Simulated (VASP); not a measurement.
# Lu: the relaxed cell at several levels of theory

Which functional gives which lattice for Lu? The starting structure is a measured crystal structure from the Crystallography Open Database. The first relaxation on each setting starts from this cell expanded by 3 % in volume.

Main program and level: VASP 6.6.1; Kohn-Sham DFT with plane waves and PAW; PBEsol, LDA, PBE, PBEsol + D3(BJ), r2SCAN and r2SCAN + rVV10.

## 1. The starting structure

The structure is hexagonal, space group P6_3/mmc (No. 194). Conventional cell: a = 3.503 Å, b = 3.503 Å, c = 5.551 Å, α = 90.00°, β = 90.00°, γ = 120.00°. Nearest to Lu lie 12 Lu at 3.43 to 3.50 Å.

## 2. Relaxation with PBEsol

PBEsol restores the gradient expansion of exchange and is tuned for the cells of solids. This run starts from the cell of an earlier relaxation, which isn't shown; the restart sets up the plane waves anew.

INCAR reads:

```
SYSTEM = Lu
PREC = Accurate
ENCUT = 450
EDIFF = 1E-06
NELM = 100
ISMEAR = 1
SIGMA = 0.15
LREAL = .FALSE.
ALGO = Normal
GGA = PS
NBANDS = 15
LORBIT = 11
LWAVE = .FALSE.
LCHARG = .FALSE.
KPAR = 4
IBRION = 2
NSW = 50
ISIF = 3
EDIFFG = -0.006
```

POSCAR reads:

```
Lu
1.0
    3.4606228259      0.0000000000      0.0000000000
   -1.7303114129      2.9969872801      0.0000000000
    0.0000000000      0.0000000000      5.3677684971
Lu
2
Direct
    0.6666666667      0.3333333333      0.7500000000
    0.3333333333      0.6666666667      0.2500000000
```

KPOINTS reads:

```
Automatic mesh
0
Gamma
15 15 8
0 0 0
```

The projector-augmented-wave data sets are Lu_3 (PBE family, release 64).

Launch:

```console
$ mpirun -np 4 vasp_std
```

Some long numbers in the logs are rounded to 6 decimals here.

Log:

```text
[banner, memory and clock lines left out]
running    4 mpi-ranks, on    1 nodes
 distrk:  each k-point on    1 cores,    4 groups
 distr:  one band on    1 cores,    1 groups

 POSCAR found type information on POSCAR Lu
 POSCAR found :  1 types and       2 ions
|                                                                             |
|               ----> ADVICE to this user running VASP <----                  |
|                                                                             |
|     You enforced a specific xc type in the INCAR file but a different       |
|     [... a line on the potential file left out ...]
|     I HOPE YOU KNOW WHAT YOU ARE DOING!                                     |
|                                                                             |

 LDA part: xc-table for (Slater+PW92), standard interpolation
 POSCAR, INCAR and KPOINTS ok, starting setup
 FFT: planning ... GRIDC
 FFT: planning ... GRID_SOFT
 FFT: planning ... GRID
 WAVECAR not read
 entering main loop
       N       E                     dE             d eps       ncg     rms          rms(c)
DAV:   1     0.420995072678E+02    0.42100E+02   -0.79850E+03  7308   0.123E+03
DAV:   2    -0.792639371283E+01   -0.50026E+02   -0.48337E+02  7111   0.623E+02
DAV:   3    -0.966948372236E+01   -0.17431E+01   -0.17182E+01  5462   0.599E+01
DAV:   4    -0.974886537788E+01   -0.79382E-01   -0.78100E-01  7124   0.751E+00
DAV:   5    -0.975043975369E+01   -0.15744E-02   -0.15741E-02  5397   0.220E+00    0.261E+01
DAV:   6    -0.973817203508E+01    0.12268E-01   -0.32309E-02  7013   0.359E+00    0.155E+01
DAV:   7    -0.975893046873E+01   -0.20758E-01   -0.60196E-02  6959   0.484E+00    0.396E-01
DAV:   8    -0.974440535301E+01    0.14525E-01   -0.42313E+00  6863   0.134E+00    0.153E-01
DAV:   9    -0.974439894320E+01    0.64098E-05   -0.19283E-04  6620   0.193E-01    0.288E-02
DAV:  10    -0.117770080047E+02   -0.20326E+01    0.13265E-03  6276   0.424E-02    0.215E-01
DAV:  11    -0.974439646350E+01    0.20326E+01   -0.55315E+00  3974   0.927E-01    0.985E-03
DAV:  12    -0.974439772552E+01   -0.12620E-05   -0.16921E-07  3866   0.140E-02    0.413E-03
DAV:  13    -0.974439808729E+01   -0.36177E-06   -0.77737E-08  3838   0.115E-02
   1 F= -.97443981E+01 E0= -.97446598E+01  d E =-.974440E+01
 curvature:   0.00 expect dE= 0.000E+00 dE for cont linesearch  0.000E+00
 trial: gam= 0.00000 g(F)=  0.438E-50 g(S)=  0.378E-05 ort = 0.000E+00 (trialstep = 0.100E+01)
 search vector abs. value=  0.378E-05
 reached required accuracy - stopping structural energy minimisation
```

Elapsed: 22 s, on 4 MPI ranks of AMD EPYC 7R43, shared host; peak memory 0.74 GiB; 85 s of CPU time.

Lines that name or quote the potential files are left out of all logs, and their timing lines are given in words.

Parts of OUTCAR (step 2):

```text
ion  position               nearest neighbor table
   1  0.667  0.333  0.750-   2 3.35   2 3.35   2 3.35   2 3.35   2 3.35   2 3.35
   2  0.333  0.667  0.250-   1 3.35   1 3.35   1 3.35   1 3.35   1 3.35   1 3.35

  LATTYP: Found a hexagonal cell.
 ALAT       =     3.4606228259
 C/A-ratio  =     1.5510989689

 Subroutine GETGRP returns: Found 24 space group operations
 (whereof 12 operations were pure point group operations)

The static configuration has the point symmetry D_3d.
 The point group associated with its full space group is D_6h.

 Found    135 irreducible k-points:

   k-points           NKPTS =    135   k-points in BZ     NKDIM =    135   number of bands    NBANDS=     15

   dimension x,y,z NGX =    24 NGY =   24 NGZ =   40
   dimension x,y,z NGXF=    48 NGYF=   48 NGZF=   80

   ENCUT  =  450.0 eV  33.07 Ry    5.75 a.u.   5.99  5.99  9.28*2*pi/ulx,y,z

   NELECT =      18.0000    total number of electrons

 k-points in reciprocal lattice and weights: Automatic mesh
   0.00000000  0.00000000  0.00000000       0.001
   0.06666667  0.00000000  0.00000000       0.003
   0.13333333  0.00000000  0.00000000       0.003
   0.20000000  0.00000000  0.00000000       0.003
   0.26666667  0.00000000  0.00000000       0.003
   0.33333333  0.00000000  0.00000000       0.003
   0.40000000 -0.00000000  0.00000000       0.003
   0.46666667  0.00000000  0.00000000       0.003
   0.06666667  0.06666667  0.00000000       0.003
[...]
0.33333333  0.26666667  0.50000000       0.007
   0.33333333  0.33333333  0.50000000       0.001

 average (electrostatic) potential at core
       1 -32.0914       2 -32.0914

 E-fermi :   2.8870

 k-point     1 :       0.0000    0.0000    0.0000
  band No.  band energies     occupation
    ...
      4     -23.4316      2.00000
      5     -23.4316      2.00000
      6     -23.3854      2.00000
      7      -3.2824      2.00000
      8       0.4151      2.00000
      9       3.8091     -0.00000
     10       5.1062     -0.00000
     11       5.1062     -0.00000
     12       5.6318     -0.00000
     13       5.9060      0.00000
    ...

 k-point     2 :       0.0667    0.0000    0.0000
  band No.  band energies     occupation
    ...
      4     -23.4493      2.00000
      5     -23.4336      2.00000
      6     -23.3896      2.00000
      7      -3.1705      2.00000
      8       0.5274      2.00000
      9       3.7120     -0.00000
     10       4.7925     -0.00000
     11       4.8568     -0.00000
     12       5.2120     -0.00000
     13       5.7449     -0.00000
    ...

 k-point     3 :       0.1333    0.0000    0.0000
  band No.  band energies     occupation
    ...
      4     -23.4986      2.00000
      5     -23.4397      2.00000
      6     -23.4025      2.00000
      7      -2.8432      2.00000
      8       0.8466      2.00000
      9       3.4496     -0.00000
     10       4.2523     -0.00000
     11       5.3659     -0.00000
     12       5.5264     -0.00000
     13       5.8654     -0.00000
    ...

  Total        0.0084299      0.0084299      0.0038235      0.0000000      0.0000000     -0.0000000
  in kB        0.2426052      0.2426052      0.1100371      0.0000000      0.0000000     -0.0000000
  external PRESSURE =       0.1984159 kB  Pullay stress =       0.0000000 kB

  energy-cutoff  :      450.00
  volume of cell :       55.67
      direct lattice vectors                 reciprocal lattice vectors
     3.460622826  0.000000000  0.000000000     0.288965325  0.166834208  0.000000000
    -1.730311413  2.996987280  0.000000000     0.000000000  0.333668416  0.000000000
     0.000000000  0.000000000  5.367768497     0.000000000  0.000000000  0.186297155

 POSITION                                       TOTAL-FORCE (eV/Angst)
 -----------------------------------------------------------------------------------
      1.73031      0.99900      4.02583         0.000000     -0.000000      0.000000
     -0.00000      1.99799      1.34194        -0.000000      0.000000      0.000000
 -----------------------------------------------------------------------------------
    total drift:                               -0.000000      0.000000     -0.000000

  FREE ENERGIE OF THE ION-ELECTRON SYSTEM (eV)
  ---------------------------------------------------
  free  energy   TOTEN  =        -9.7443980873 eV

  energy  without entropy=       -9.7451831614  energy(sigma->0) =       -9.74465978

 reached required accuracy - stopping structural energy minimisation

 total charge
# of ion       s       p       d       tot
------------------------------------------
    1        0.518   6.443   0.972   7.933
    2        0.518   6.443   0.972   7.933
--------------------------------------------------
tot          1.036  12.886   1.943  15.865

[... 3 further parts left out ...]
```

The data set Lu_3 holds the 4f electrons frozen in the core, so no f bands or f moments appear. The PAW data sets were made with PBE, which is usual practice but a small mismatch for other functionals. The run keeps the 24 symmetry operations of its start, so it cannot find a distortion of lower symmetry.

With PBEsol the relaxed cell holds 27.836 Å³ an atom, -5.63 % against the measured cell, with a = 3.461 Å and c = 5.368 Å.

## 3. Relaxation with LDA

LDA, the lowest rung, knows the local density alone. This run starts from the cell of an earlier relaxation, which isn't shown; the restart sets up the plane waves anew.

INCAR: that of step 2 with these lines changed.

```diff
@@ -9,3 +9,3 @@
 ALGO = Normal
-GGA = PS
+GGA = CA
 NBANDS = 15
```

POSCAR reads:

```
Lu
1.0
    3.4052938471      0.0000000000      0.0000000000
   -1.7026469235      2.9490709790      0.0000000000
    0.0000000000      0.0000000000      5.2663406526
Lu
2
Direct
    0.6666666667      0.3333333333      0.7500000000
    0.3333333333      0.6666666667      0.2500000000
```

KPOINTS is that of step 2.

Launch:

```console
$ mpirun -np 4 vasp_std
```

Log:

```text
[banner, memory and clock lines left out]
running    4 mpi-ranks, on    1 nodes
[...]
[... a notice as in an earlier step ...]

 LDA part: xc-table for (Slater(with rela. corr.)+CA(PZ))
 , standard interpolation
 POSCAR, INCAR and KPOINTS ok, starting setup
[...]
entering main loop
       N       E                     dE             d eps       ncg     rms          rms(c)
DAV:   1     0.409046849171E+02    0.40905E+02   -0.80933E+03  7491   0.124E+03
DAV:   2    -0.854767498762E+01   -0.49452E+02   -0.47701E+02  7174   0.633E+02
DAV:   3    -0.100970651037E+02   -0.15494E+01   -0.15384E+01  5351   0.577E+01
DAV:   4    -0.101713928753E+02   -0.74328E-01   -0.71409E-01  7063   0.720E+00
[...]
DAV:  33    -0.120151140915E+02   -0.15903E+01   -0.90984E+00  2570   0.110E+00    0.218E-01
DAV:  34    -0.101777230253E+02    0.18374E+01   -0.63357E+00  2645   0.101E+00    0.910E-02
DAV:  35    -0.101777230386E+02   -0.13254E-07   -0.32354E-08  2452   0.967E-03
   1 F= -.10177723E+02 E0= -.10178583E+02  d E =-.101777E+02
[...]
N       E                     dE             d eps       ncg     rms          rms(c)
DAV:   1    -0.101778129571E+02   -0.89932E-04   -0.25496E-03  4495   0.136E+00    0.124E-01
DAV:   2    -0.101777567851E+02    0.56172E-04   -0.20011E-04  6137   0.210E-01    0.588E-02
DAV:   3    -0.101777231018E+02    0.33683E-04   -0.66568E-05  6419   0.161E-01    0.120E-02
DAV:   4    -0.101777232684E+02   -0.16657E-06   -0.42192E-06  4612   0.250E-02
   2 F= -.10177723E+02 E0= -.10178575E+02  d E =-.229795E-06
 trial-energy change:   -0.000000  1 .order   -0.000004   -0.000020    0.000012
 step:   0.6300(harm=  0.6300)  dis= 0.00000  next Energy=   -10.177729 (dE=-0.629E-05)
 reached required accuracy - stopping structural energy minimisation
```

Run time: 48 s. Hardware: 4 MPI ranks; peak memory 0.65 GiB.

Parts of OUTCAR (step 3):

```text
  Total       -0.0095463     -0.0095463     -0.0108192     -0.0000000      0.0000000      0.0000000
  in kB       -0.2888551     -0.2888551     -0.3273727     -0.0000000      0.0000000      0.0000000
  external PRESSURE =      -0.3016943 kB  Pullay stress =       0.0000000 kB

 POSITION                                       TOTAL-FORCE (eV/Angst)
 -----------------------------------------------------------------------------------
      1.70340      0.98346      3.95097         0.000000     -0.000000      0.000000
     -0.00000      1.96691      1.31699        -0.000000      0.000000      0.000000
 -----------------------------------------------------------------------------------
    total drift:                               -0.000000      0.000000     -0.000000

  FREE ENERGIE OF THE ION-ELECTRON SYSTEM (eV)
  ---------------------------------------------------
  free  energy   TOTEN  =       -10.1777232684 eV

  energy  without entropy=      -10.1802774897  energy(sigma->0) =      -10.17857468

[... 2 parts as in an earlier step ...]

[... 2 further parts left out ...]
[key lines of the parts left out:]
E-fermi :   2.9630
```

With LDA the relaxed cell holds 26.475 Å³ an atom, -10.24 % against the measured cell, with a = 3.407 Å and c = 5.268 Å. That is -4.89 % from PBEsol.

## 4. Relaxation with PBE

PBE, the usual starting point, adds the gradient of the density.

INCAR: that of step 3 with these lines changed.

```diff
@@ -9,3 +9,3 @@
 ALGO = Normal
-GGA = CA
+GGA = PE
 NBANDS = 15
```

POSCAR reads:

```
Lu
1.0
    3.5377864142      0.0000000000      0.0000000000
   -1.7688932071      3.0638129079      0.0000000000
    0.0000000000      0.0000000000      5.6058629804
Lu
2
Direct
    0.6666666667      0.3333333333      0.7500000000
    0.3333333333      0.6666666667      0.2500000000
```

KPOINTS is that of step 3.

Launch:

```console
$ mpirun -np 4 vasp_std
```

Log:

```text
[banner, memory and clock lines left out]
running    4 mpi-ranks, on    1 nodes
[...]
LDA part: xc-table for (Slater+PW92), standard interpolation
 POSCAR, INCAR and KPOINTS ok, starting setup
[...]
entering main loop
       N       E                     dE             d eps       ncg     rms          rms(c)
DAV:   1     0.422083700224E+02    0.42208E+02   -0.80553E+03  7359   0.120E+03
DAV:   2    -0.706413624026E+01   -0.49273E+02   -0.47737E+02  7150   0.613E+02
DAV:   3    -0.880356512566E+01   -0.17394E+01   -0.17222E+01  5346   0.548E+01
DAV:   4    -0.890770744421E+01   -0.10414E+00   -0.97986E-01  7387   0.841E+00
[...]
DAV:  55    -0.121128856758E+02    0.45385E+02   -0.38833E+01  2344   0.215E+00    0.184E-01
DAV:  56    -0.399732022008E+03   -0.38762E+03   -0.39119E+03  2370   0.157E+00    0.638E-01
DAV:  57    -0.104480139944E+02    0.38928E+03   -0.21201E+01  2335   0.204E+00    0.804E-02
 WARNING: Sub-Space-Matrix is not hermitian in DAV            1
 -5.531348671633467E-004
[...]
|     EDDAV: Call to ZHEGV failed. Returncode = 9 2 16                        |
|                                                                             |
|       ---->  I REFUSE TO CONTINUE WITH THIS SICK JOB ... BYE!!! <----       |
|                                                                             |

 WARNING: Sub-Space-Matrix is not hermitian in DAV           17
  9.289031528858829E-004
 WARNING: Sub-Space-Matrix is not hermitian in DAV           20
  8.108923459542761E-004
 WARNING: Sub-Space-Matrix is not hermitian in DAV            5
  6.889030391381055E-005
 WARNING: Sub-Space-Matrix is not hermitian in DAV            6
 -5.013907307344725E-004
 WARNING: Sub-Space-Matrix is not hermitian in DAV            7
 -1.478514933145902E-004
 WARNING: Sub-Space-Matrix is not hermitian in DAV            8
 -1.753473587441463E-003
 WARNING: Sub-Space-Matrix is not hermitian in DAV            9
  3.486149573431318E-004
 WARNING: Sub-Space-Matrix is not hermitian in DAV           12
 -5.918617454295001E-005
 WARNING: Sub-Space-Matrix is not hermitian in DAV           15
 -1.167757984509488E-003
 WARNING: Sub-Space-Matrix is not hermitian in DAV           22
 -1.196051356264223E-003
Abort(1) on node <host> (rank 0 in comm 0): application called MPI_Abort(MPI_COMM_WORLD, 1) - process 0
```

Run time: 2.4 min. Hardware: 4 MPI ranks.

VASP stopped with this message: “EDDAV: Call to ZHEGV failed”.

## 5. Relaxation with PBEsol + D3(BJ)

D3 with Becke-Johnson damping keeps a finite attraction at short range. This run starts from the cell of an earlier relaxation, which isn't shown; the restart sets up the plane waves anew.

INCAR: that of step 4 with these lines changed.

```diff
@@ -9,3 +9,4 @@
 ALGO = Normal
-GGA = PE
+GGA = PS
+IVDW = 12
 NBANDS = 15
```

POSCAR reads:

```
Lu
1.0
    3.4049623069      0.0000000000      0.0000000000
   -1.7024811534      2.9487838567      0.0000000000
    0.0000000000      0.0000000000      5.2775419379
Lu
2
Direct
    0.6666666667      0.3333333333      0.7500000000
    0.3333333333      0.6666666667      0.2500000000
```

KPOINTS is that of step 4.

Launch:

```console
$ mpirun -np 4 vasp_std
```

Log:

```text
[banner, memory and clock lines left out]
running    4 mpi-ranks, on    1 nodes
[...]
[... a notice as in an earlier step ...]

 LDA part: xc-table for (Slater+PW92), standard interpolation
 POSCAR, INCAR and KPOINTS ok, starting setup
[...]
entering main loop
       N       E                     dE             d eps       ncg     rms          rms(c)
DAV:   1     0.408973862443E+02    0.40897E+02   -0.80378E+03  7422   0.122E+03
DAV:   2    -0.806776720907E+01   -0.48965E+02   -0.47325E+02  7125   0.633E+02
DAV:   3    -0.963839811121E+01   -0.15706E+01   -0.15517E+01  5326   0.575E+01
DAV:   4    -0.971381153647E+01   -0.75413E-01   -0.72200E-01  7177   0.699E+00
[...]
DAV:  36    -0.977999574803E+01    0.83478E+00   -0.38735E+00  2587   0.776E-01    0.543E-02
DAV:  37    -0.972203744872E+01    0.57958E-01   -0.33615E-01  2497   0.133E-01    0.101E-02
DAV:  38    -0.972203766584E+01   -0.21712E-06   -0.26969E-08  2501   0.461E-03
   1 F= -.10595613E+02 E0= -.10596220E+02  d E =-.105956E+02
[...]
N       E                     dE             d eps       ncg     rms          rms(c)
DAV:   1    -0.972308761093E+01   -0.10502E-02   -0.21430E-03  4543   0.124E+00    0.555E-02
DAV:   2    -0.972304365417E+01    0.43957E-04   -0.16696E-04  6134   0.190E-01    0.257E-02
DAV:   3    -0.972301655176E+01    0.27102E-04   -0.44507E-05  6446   0.131E-01    0.829E-03
DAV:   4    -0.972301584241E+01    0.70936E-06   -0.35576E-06  5180   0.286E-02
   2 F= -.10595614E+02 E0= -.10596212E+02  d E =-.901486E-06
 trial-energy change:   -0.000001  1 .order   -0.000006   -0.000017    0.000005
 step:   0.4270(harm=  0.7864)  dis= 0.00000  next Energy=   -10.595616 (dE=-0.323E-05)
 reached required accuracy - stopping structural energy minimisation
```

It took 59 s on 4 MPI ranks; peak memory 0.79 GiB; 3.9 min of CPU time.

From OUTCAR (step 5):

```text
 Edisp (eV)   -0.87358

 Edisp (eV)   -0.87260

  Total      -0.00439    -0.00439    -0.00374    -0.00000    -0.00000    -0.00000
  in kB      -0.13264    -0.13264    -0.11295    -0.00000    -0.00000    -0.00000
  external pressure =       -0.13 kB  Pullay stress =        0.00 kB

 POSITION                                       TOTAL-FORCE (eV/Angst)
 -----------------------------------------------------------------------------------
      1.70318      0.98333      3.95926         0.000000      0.000000      0.000000
     -0.00000      1.96666      1.31975        -0.000000     -0.000000      0.000000
 -----------------------------------------------------------------------------------
    total drift:                               -0.000000      0.000000     -0.000000

  FREE ENERGIE OF THE ION-ELECTRON SYSTEM (eV)
  ---------------------------------------------------
  free  energy   TOTEN  =       -10.5956139256 eV

  energy  without entropy=      -10.5974077567  energy(sigma->0) =      -10.59621187

[... 2 parts as in an earlier step ...]

[... 2 further parts left out ...]
[key lines of the parts left out:]
E-fermi :   3.1100
```

With PBEsol + D3(BJ) the relaxed cell holds 26.524 Å³ an atom, -10.08 % against the measured cell, with a = 3.406 Å and c = 5.279 Å. That is -4.71 % from PBEsol.

(Part 1 of 2 ends here.)

[Lines on the potential files, build, host, timing and source positions are cut from VASP's logs without a mark.]

[Logs are printed without paths, hosts, clocks, repeated set-up lines and the standing remarks that a program may print on its own settings, such as how far it seeks lower states.]

[Hosts, paths, dates, database ids (printed as entryN), source tags and the programs' standing remarks are cut or masked in the printed files.]
